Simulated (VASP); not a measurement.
Crystal: Al3InN4.

```
CELL_PARAMETERS angstrom
-2.39850 2.25316 4.61917
2.31221 -2.32294 4.61083
2.36913 2.29357 -4.65442
ATOMIC_POSITIONS crystal
Al 0.45885 0.57025 0.99463
Al 0.25535 0.70645 0.42049
Al 0.66760 0.17825 0.39391
In 0.07094 0.00664 0.08923
N 0.07518 0.10066 0.49708
N 0.59631 0.61883 0.47462
N 0.33165 0.88967 0.97331
N 0.85066 0.41478 0.96612
```

The cell was built by a generator and needn't be a form met in nature.

- Program: VASP 6.6.1
- Task: relaxation of cell and atoms
- Functional: PBE
- Potentials or basis: VASP PAW PBE potentials, release 64 (Al, In_d, N)
- Cutoff: 520 eV
- k mesh: 5 × 5 × 5
- Occupations: gaussian, width 0.05 eV
- Spin: no spin polarisation

At the start: pressure 12.5 GPa; volume 12.28 Å³/atom.

Where does the relaxation end?

Over 16 steps the energy falls by 774.3 meV/atom and the volume is 11.79 Å³/atom (-3.9 %); space group I-42m (No. 121, to 0.05 Å).

The path:
```tsv
step	energy change (eV)	largest force (eV/Å)	pressure (GPa)	volume (Å³)
1	0.0000	9.9258	12.46	98.21
2	-2.3069	5.2306	-13.59	112.06
3	-3.5759	5.2889	-10.91	104.79
4	-5.4392	2.6084	-1.95	95.59
5	-5.4523	2.6874	-0.53	94.81
6	-5.9827	1.0578	2.82	92.80
7	-5.9881	1.1161	3.32	92.57
8	-6.1283	0.6518	-1.46	95.18
9	-6.1287	0.6681	-1.75	95.34
10	-6.1787	0.3243	-0.12	94.43
11	-6.1826	0.2819	0.52	94.11
12	-6.1930	0.1222	-0.05	94.42
13	-6.1930	0.1250	-0.03	94.43
14	-6.1942	0.0386	-0.14	94.44
15	-6.1942	0.0427	-0.10	94.44
16	-6.1944	0.0232	0.09	94.34
```

Final structure:
```xyz
8
Lattice="-2.2831 2.2806 4.5232 2.2858 -2.2867 4.5203 2.2810 2.2879 -4.5222" Properties=species:S:1:pos:R:3 pbc="T T T"
Al    2.2797    2.1791   -0.0107
Al    2.2796   -0.1066    2.2506
Al   -0.0048    2.1764    2.2517
In    2.2820    2.1781    4.5121
N     1.2479    1.1487   -1.2337
N     1.0291    0.9250    3.2889
N     3.3105    1.1466    1.2117
N     1.2475    3.2084    1.2139
```

The PBE cell relaxation behind this (8 atoms in its input) took 18 min of wall time on 2 MPI ranks of Intel Xeon Platinum 8375C (Ice Lake). Launch command: `mpirun -np 2 vasp_std > vasp.out`. The host was shared with other jobs.

Follow-up:

There is a warning in the output of the VASP run above:

```
You have a (more or less) 'small supercell' and for smaller cells
it is recommended to use the reciprocal-space projection scheme!
The real-space optimization is not efficient for small cells and it
is also less accurate ...
Therefore, set LREAL=.FALSE. in the INCAR file.
```

LREAL = Auto evaluates the projectors on a real-space grid. That approximation is meant to save time in large cells, and LREAL = .FALSE. avoids its error.

The run was repeated with this line in the INCAR, and nothing else changed:

```
LREAL = .FALSE.
```

The warning no longer appears.

|  | first run | second run |
| --- | --- | --- |
| relaxed volume per atom (Å³) | 11.79 | 11.80 |

Here the values hardly move, which could only be known by checking.

Both runs used VASP 6.6.1, the later one in a build with local bug fixes. The second took 32 min on one core of an Intel Xeon Platinum 8375C, on a shared host.
